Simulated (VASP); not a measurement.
A run of VASP 6.6.1 is set up as follows.

INCAR

```
SYSTEM = SbAs2
  PREC = Accurate
  ENCUT = 520
  EDIFF = 1E-6
  ISMEAR = 0
  SIGMA = 0.01
  LREAL = .FALSE.
  LASPH = .TRUE.
  NELM = 100
  ALGO = Normal
  ISIF = 2
  LWAVE = .FALSE.
  LCHARG = .FALSE.
  METAGGA = MS2
  LMIXTAU = .TRUE.
  LORBIT = 11
```

SbAs2.cif

```cif
data_SbAs2
_cell_length_a 4.75695299
_cell_length_b 4.75695299
_cell_length_c 14.22310008
_cell_angle_alpha 90.00000000
_cell_angle_beta 90.00000000
_cell_angle_gamma 120.00000000
_space_group_name_H-M_alt 'R-3m'
_space_group_name_Hall '-R 3 2"'
_space_group_IT_number 166
loop_
_space_group_symop_operation_xyz
'x,y,z'
'-x,-y,-z'
'-y,x-y,z'
'y,-x+y,-z'
'-x+y,-x,z'
'x-y,x,-z'
'y,x,-z'
'-y,-x,z'
'x-y,-y,-z'
'-x+y,y,z'
'-x,-x+y,-z'
'x,x-y,z'
'x+2/3,y+1/3,z+1/3'
'-x+2/3,-y+1/3,-z+1/3'
'-y+2/3,x-y+1/3,z+1/3'
'y+2/3,-x+y+1/3,-z+1/3'
'-x+y+2/3,-x+1/3,z+1/3'
'x-y+2/3,x+1/3,-z+1/3'
'y+2/3,x+1/3,-z+1/3'
'-y+2/3,-x+1/3,z+1/3'
'x-y+2/3,-y+1/3,-z+1/3'
'-x+y+2/3,y+1/3,z+1/3'
'-x+2/3,-x+y+1/3,-z+1/3'
'x+2/3,x-y+1/3,z+1/3'
'x+1/3,y+2/3,z+2/3'
'-x+1/3,-y+2/3,-z+2/3'
'-y+1/3,x-y+2/3,z+2/3'
'y+1/3,-x+y+2/3,-z+2/3'
'-x+y+1/3,-x+2/3,z+2/3'
'x-y+1/3,x+2/3,-z+2/3'
'y+1/3,x+2/3,-z+2/3'
'-y+1/3,-x+2/3,z+2/3'
'x-y+1/3,-y+2/3,-z+2/3'
'-x+y+1/3,y+2/3,z+2/3'
'-x+1/3,-x+y+2/3,-z+2/3'
'x+1/3,x-y+2/3,z+2/3'
loop_
_atom_site_label
_atom_site_type_symbol
_atom_site_symmetry_multiplicity
_atom_site_Wyckoff_symbol
_atom_site_fract_x
_atom_site_fract_y
_atom_site_fract_z
_atom_site_occupancy
Sb1 Sb 3 a 0.0000000000 0.0000000000 0.0000000000 1
As1 As 6 c 0.6666666667 0.3333333333 0.0493794633 1
```

File KPOINTS:

```
regular mesh
0
G
  7 7 2
  0 0 0
```

The input POSCAR:

```
Sb As
 1.0000000000000000
     4.7569529900000003    0.0000000000000000    0.0000000000000000
    -2.3784764949999992    4.1196421339483429    0.0000000000000000
     0.0000000000000000    0.0000000000000000   14.2231000800000000
 Sb  As 
   3   6
Cartesian
  0.0000000000000000  0.0000000000000000  0.0000000000000000
  2.3784764950000006  1.3732140446494476  4.7410333599999994
  0.0000000000000007  2.7464280892988953  9.4820667199999988
  2.3784764952378477  1.3732140445121261  0.7023290484125871
 -0.0000000002378471  2.7464280894362170 13.5207710315874134
  0.0000000002378480  2.7464280891615735  5.4433624084125869
  4.7569529897621532  0.0000000001373214  4.0387043115874128
 -2.3784764947621517  4.1196421338110216 10.1843957684125854
  2.3784764947621531  1.3732140447867689  8.7797376715874123
```

Potentials or basis: VASP PAW PBE potentials, release 64 (Sb, As).

The run is started by

```sh
$ ase convert -i cif -o vasp SbAs2.cif POSCAR
$ cat potpaw_PBE.64/Sb/POTCAR potpaw_PBE.64/As/POTCAR > POTCAR
$ mpirun -np 1 vasp_std > vasp.out
```

Task: Estimate the pressure.

Result: -2.5 GPa.

Task: Predict the largest force.

Result: 0.213 eV/Å.

Stress tensor (GPa, compression positive):
```
-2.39  0.00  0.00
 0.00 -2.39  0.00
 0.00  0.00 -2.73
```

Caveat: the PAW data sets were made with another functional, which shifts forces and pressure a little. The run has no spin-orbit coupling, so splittings on Sb are missing.

Time and hardware: the VASP run behind this (9 atoms in its input) needed 9.3 min (wall time) on one MPI rank of Intel Xeon 6975P-C (Granite Rapids). The host was shared with other jobs.

Refining the calculation:

The output of the VASP run above holds a warning:

```
Your highest band is occupied at some k-points! Unless you are
performing a calculation for an insulator or semiconductor, without
unoccupied bands, you have included TOO FEW BANDS!! Please increase
the parameter NBANDS in file INCAR to ensure that the highest band
is unoccupied at all k-points. It is always recommended to include
a few unoccupied bands to accelerate the convergence of
molecular-dynamics runs (even for insulators or semiconductors),
since the presence of unoccupied bands improves wavefunction
prediction and helps to suppress 'band-crossings'.
```

With 27 bands the highest one wasn't always empty. A run without an empty band can't tell whether further states should be occupied, and if they should, its results are off.

So the calculation was run again with this line in the INCAR, and nothing else changed:

```
NBANDS = 38
```

The warning no longer appears.

|  | first run | second run |
| --- | --- | --- |
| pressure (GPa) | -2.50 | -2.50 |
| largest force on an atom (eV/Å) | 0.213 | 0.213 |

Here the values hardly move, which could only be known by checking.

Both runs used VASP 6.6.1, the later one in a build with local bug fixes. The second took 22 min on one core of an Intel Xeon Platinum 8375C, on a shared host.
